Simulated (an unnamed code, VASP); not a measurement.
# Cross-check of EuDy between VASP and the unnamed code, part 2 of 2

Aim: how closely do two programs agree when they are given the same cell, functional and k mesh? The cell is invented: As first built, before any earlier steps moved the atoms or strained the cell (in the runner's words): it takes the DyHg structure with some of its atoms replaced by other elements, volume scaled by an estimate. It may not be a known or stable phase. The cell is taken from a series of runs on this material, whose earlier steps may have relaxed, scaled, displaced or heated it; both programs get it as it stands. Valence electrons are named where the data sets of a main pair hold unlike numbers.

VASP 6.6.1 and the unnamed code.

So far. Step 2 (unnamed code: single point, PBE with D4): The run ends at a pressure of 1.92 GPa.

In doubt: a part-filled 4f shell, where there is one, can sit in one of many states (step 2), so energies may not be the lowest and differences between runs may mislead; derivatives with an open 4f shell can jump between states (step 2), which bears on forces and vibrations.

## 3. VASP: single point, PBE with D4

Level of this step: PBE with D4, spin-polarised from a ferrimagnetic start; plane waves and PAW (Dy, Eu); invented cell (VASP).

The same cell, functional, mesh and smearing now go to VASP, with its own data sets.

Lines of VASP's logs that name or quote its potential files are left out.

Contents of INCAR:

```
SYSTEM = EuDy
PREC = Accurate
ENCUT = 450
EDIFF = 1E-06
NELM = 150
ISMEAR = -1
SIGMA = 0.05
LREAL = .FALSE.
ALGO = Normal
GGA = PE
IVDW = 13
NBANDS = 27
ISPIN = 2
MAGMOM = 4.57 -6.82
LMAXMIX = 6
AMIX = 0.2
BMIX = 1E-04
AMIX_MAG = 0.8
BMIX_MAG = 1E-04
LORBIT = 11
LWAVE = .FALSE.
LCHARG = .FALSE.
KPAR = 2
ISIF = 2
LASPH = .TRUE.
```

Contents of POSCAR:

```
EuDy
1.0
    4.0416383952      0.0000000000      0.0000000000
    0.0000000000      4.0416383952      0.0000000000
    0.0000000000      0.0000000000      4.0416383952
Dy Eu
1 1
Direct
    0.0000000000      0.0000000000      0.0000000000
    0.5000000000      0.5000000000      0.5000000000
```

Contents of KPOINTS:

```
Automatic mesh
0
Gamma
6 6 6
0 0 0
```

Potentials, in the order of the species: Dy and Eu (PBE family, release 64).

Command:

```bash
> mpirun -np 2 vasp_std
```

Numbers of over 12 decimals in the logs are rounded to 6 here.

Output:

```text
[banner, memory and clock lines left out]
running    2 mpi-ranks, on    1 nodes
 distrk:  each k-point on    1 cores,    2 groups
 distr:  one band on    1 cores,    1 groups

 POSCAR found type information on POSCAR DyEu
 POSCAR found :  2 types and       2 ions
 LDA part: xc-table for (Slater+PW92), standard interpolation
 POSCAR, INCAR and KPOINTS ok, starting setup
 FFT: planning ... GRIDC
 FFT: planning ... GRID_SOFT
 FFT: planning ... GRID
 WAVECAR not read
 entering main loop
       N       E                     dE             d eps       ncg     rms          rms(c)
DAV:   1     0.253745998817E+03    0.25375E+03   -0.11599E+04  2912   0.581E+03
DAV:   2     0.402115816146E+02   -0.21353E+03   -0.20099E+03  2879   0.413E+02
DAV:   3    -0.764002014670E+01   -0.47852E+02   -0.45719E+02  3302   0.186E+02
DAV:   4    -0.153447500219E+02   -0.77047E+01   -0.74688E+01  4219   0.684E+01
DAV:   5    -0.162247830545E+02   -0.88003E+00   -0.86134E+00  4097   0.202E+01    0.488E+01
DAV:   6    -0.562172690851E+02   -0.39992E+02   -0.21808E+02  2872   0.237E+02    0.209E+02
DAV:   7    -0.300371385223E+02    0.26180E+02   -0.43542E+01  3704   0.637E+01    0.118E+02
DAV:   8    -0.206249829447E+02    0.94122E+01   -0.21310E+01  3326   0.504E+01    0.739E+01
DAV:   9    -0.225700084071E+02   -0.19450E+01   -0.57803E+01  3912   0.118E+02    0.707E+01
DAV:  10    -0.230433008454E+02   -0.47329E+00   -0.39374E+00  3871   0.891E+00    0.525E+01
DAV:  11    -0.221857910275E+02    0.85751E+00   -0.11894E+00  3908   0.119E+01    0.400E+01
DAV:  12    -0.209699088368E+02    0.12159E+01   -0.49705E-01  3660   0.154E+01    0.358E+01
DAV:  13    -0.186130502629E+02    0.23569E+01   -0.67195E+00  3451   0.394E+01    0.128E+01
DAV:  14    -0.188206973492E+02   -0.20765E+00   -0.10145E+00  4005   0.907E+00    0.137E+01
[...]
DAV:  32    -0.192671826288E+02   -0.47951E-03   -0.20783E-04  4077   0.128E-01    0.219E+00
DAV:  33    -0.192674749413E+02   -0.29231E-03   -0.27315E-05  3528   0.918E-02    0.198E+00
DAV:  34    -0.192679829546E+02   -0.50801E-03   -0.65104E-05  3969   0.206E-01    0.162E+00
DAV:  35    -0.192679321680E+02    0.50787E-04   -0.26453E-04  3830   0.335E-01    0.124E+00
DAV:  36    -0.192680114862E+02   -0.79318E-04   -0.16027E-04  3964   0.296E-01    0.883E-01
DAV:  37    -0.192680679276E+02   -0.56441E-04   -0.12050E-04  3785   0.221E-01    0.569E-01
DAV:  38    -0.192680674881E+02    0.43956E-06   -0.17034E-05  3243   0.469E-02    0.481E-01
DAV:  39    -0.192680669107E+02    0.57740E-06   -0.34966E-06  2557   0.224E-02
   1 F= -.19742808E+02 E0= -.19711429E+02  d E =-.627586E-01  mag=    -2.4300
```

From OUTCAR (step 3):

```text
ion  position               nearest neighbor table
   1  0.000  0.000  0.000-   2 3.50   2 3.50   2 3.50   2 3.50   2 3.50   2 3.50   2 3.50   2 3.50

  LATTYP: Found a simple cubic cell.
 ALAT       =     4.0416383952

 Subroutine GETGRP returns: Found 48 space group operations
 (whereof 48 operations were pure point group operations)

The static configuration has the point symmetry O_h .

 Found     20 irreducible k-points:

   k-points           NKPTS =     20   k-points in BZ     NKDIM =     20   number of bands    NBANDS=     27

   dimension x,y,z NGX =    28 NGY =   28 NGZ =   28
   dimension x,y,z NGXF=    56 NGYF=   56 NGZF=   56

   ENCUT  =  450.0 eV  33.07 Ry    5.75 a.u.   6.99  6.99  6.99*2*pi/ulx,y,z

   NELECT =      37.0000    total number of electrons

 k-points in reciprocal lattice and weights: Automatic mesh
   0.00000000  0.00000000  0.00000000       0.005
   0.16666667  0.00000000  0.00000000       0.028
   0.33333333  0.00000000  0.00000000       0.028
   0.50000000  0.00000000  0.00000000       0.014
   0.16666667  0.16666667  0.00000000       0.056
   0.33333333  0.16666667  0.00000000       0.111
   0.50000000  0.16666667  0.00000000       0.056
   0.33333333  0.33333333  0.00000000       0.056
   0.50000000  0.33333333  0.00000000       0.056
[...]
0.50000000  0.50000000  0.33333333       0.028
   0.50000000  0.50000000  0.50000000       0.005

 average (electrostatic) potential at core
       1 -39.3990       2 -40.1812

 E-fermi :   2.8235

 spin component 1
 k-point     1 :       0.0000    0.0000    0.0000
  band No.  band energies     occupation
    ...
     14       0.2233      1.00000
     15       0.2233      1.00000
     16       0.2233      1.00000
     17       1.6441      1.00000
     18       1.6441      1.00000
     19       5.3404      0.00000
     20       5.3404      0.00000
     21       5.3404      0.00000
     22       7.0045      0.00000
     23       7.0045      0.00000
    ...

 k-point     2 :       0.1667    0.0000    0.0000
  band No.  band energies     occupation
    ...
     14       0.2078      1.00000
     15       0.2268      1.00000
     16       0.2269      1.00000
     17       1.8713      1.00000
     18       1.9131      1.00000
     19       5.1919      0.00000
     20       5.1919      0.00000
     21       5.4860      0.00000
     22       6.4362      0.00000
     23       6.8718      0.00000
    ...

 k-point     3 :       0.3333    0.0000    0.0000
  band No.  band energies     occupation
    ...
     14       0.1834      1.00000
     15       0.2351      1.00000
     16       0.2351      1.00000
     17       2.1525      1.00000
     18       2.5026      0.99837
     19       5.0183      0.00000
     20       5.0183      0.00000
     21       5.1409      0.00000
     22       5.8315      0.00000
     23       6.2805      0.00000
    ...

 k-point     4 :       0.5000    0.0000    0.0000
  band No.  band energies     occupation
    ...
     13       0.1736      1.00000
     14       0.2397      1.00000
     15       0.2397      1.00000
     16       1.1849      1.00000
     17       1.4162      1.00000
     18       3.1479      0.00152
     19       4.2118      0.00000
     20       5.0126      0.00000
     21       5.0126      0.00000
     22       5.8474      0.00000
    ...

 k-point     5 :       0.1667    0.1667    0.0000
  band No.  band energies     occupation
    ...
     14       0.2093      1.00000
     15       0.2215      1.00000
     16       0.2307      1.00000
     17       2.0430      1.00000
     18       2.2028      1.00000
     19       4.7689      0.00000
     20       4.8218      0.00000
     21       5.7662      0.00000
     22       6.1128      0.00000
     23       6.7182      0.00000
    ...

 k-point     6 :       0.3333    0.1667    0.0000
  band No.  band energies     occupation
    ...
     14       0.1995      1.00000
     15       0.2325      1.00000
     16       0.2395      1.00000
     17       2.1853      1.00000
     18       2.7612      0.77640
     19       4.2967      0.00000
     20       4.4792      0.00000
     21       5.2461      0.00000
     22       5.5897      0.00000
     23       6.2260      0.00000
    ...

  DFT-D4 for vdW energy calculation

  Edisp (eV):   -0.47474

  Total       0.58941     0.58941     0.58941    -0.00000     0.00000     0.00000
  in kB      14.30401    14.30401    14.30401    -0.00000     0.00000     0.00000
  external pressure =       14.30 kB  Pullay stress =        0.00 kB

  energy-cutoff  :      450.00
  volume of cell :       66.02
      direct lattice vectors                 reciprocal lattice vectors
     4.041638395  0.000000000  0.000000000     0.247424411  0.000000000  0.000000000
     0.000000000  4.041638395  0.000000000     0.000000000  0.247424411  0.000000000
     0.000000000  0.000000000  4.041638395     0.000000000  0.000000000  0.247424411

 POSITION                                       TOTAL-FORCE (eV/Angst)
 -----------------------------------------------------------------------------------
      0.00000      0.00000      0.00000         0.000000      0.000000      0.000000
      2.02082      2.02082      2.02082         0.000000      0.000000      0.000000
 -----------------------------------------------------------------------------------
    total drift:                               -0.000000      0.000000      0.000000

  FREE ENERGIE OF THE ION-ELECTRON SYSTEM (eV)
  ---------------------------------------------------
  free  energy   TOTEN  =       -19.7428084444 eV

  energy  without entropy=      -19.6800498469  energy(sigma->0) =      -19.71142915

 total charge
# of ion       s       p       d       f       tot
--------------------------------------------------
    1        2.171   5.806   0.476   9.326  17.779
    2        2.097   5.694   0.417   6.566  14.774
--------------------------------------------------
tot          4.268  11.501   0.893  15.891  32.553

 magnetization (x)
# of ion       s       p       d       f       tot
--------------------------------------------------
    1        0.016  -0.067   0.036   4.515   4.500
    2       -0.001   0.097  -0.112  -6.552  -6.568
--------------------------------------------------
tot          0.014   0.031  -0.076  -2.037  -2.068

[... 6 further parts left out ...]
```

The magnetic state follows from one typed start and may not be the lowest. The k-mesh is coarse for a metal. Without U or exact exchange, f electrons of an open shell come out too delocalised. Dispersion corrections of this kind ignore metallic screening and tend to overbind metals.

## 4. Side by side

Known differences besides the potentials themselves: VASP starts from the moments at which the unnamed code ended; the cutoff is 420 eV in the unnamed code and 450 eV in VASP; site moments are counted in spheres of each program's own size. Total energies have different zeros and are not compared.

The two programs side by side:

| quantity | unnamed code | VASP | difference |
| --- | --- | --- | --- |
| pressure (GPa) | 1.92 | 1.43 | +0.49 |
| pressure without the unnamed code's Pulay correction (GPa) | 1.87 | 1.43 | +0.44 |
| total moment (μB) | -2.44 | -2.43 | -0.01 |
| moment on Eu2 (μB) | -6.83 | -6.57 | -0.26 |
| moment on Dy1 (μB) | 4.57 | 4.50 | +0.07 |

VASP's last cycles still show a density residual of 5e-02, so its state may not be settled. The unnamed code's pressure holds a Pulay correction of 0.05 GPa; VASP's holds none.

## 5. Results

| Quantity | Value |
| --- | --- |
| difference in total moment (single point, PBE with D4) | -0.014 μB |

The difference in total moment is -0.014 μB (single point, PBE with D4). Such differences can come from data sets, numerical settings and the points named under the comparisons, not from the functional's error against experiment.

[Lines on the potential files, build, host, timing and source positions are cut from VASP's logs without a mark.]

[Logs are printed without paths, hosts, clocks, repeated set-up lines and the standing remarks that a program may print on its own settings, such as how far it seeks lower states.]

[Hosts, paths, dates, database ids (printed as entryN), source tags and the programs' standing remarks are cut or masked in the printed files.]

[VASP runs that did not converge can be left out without a line of their own.]
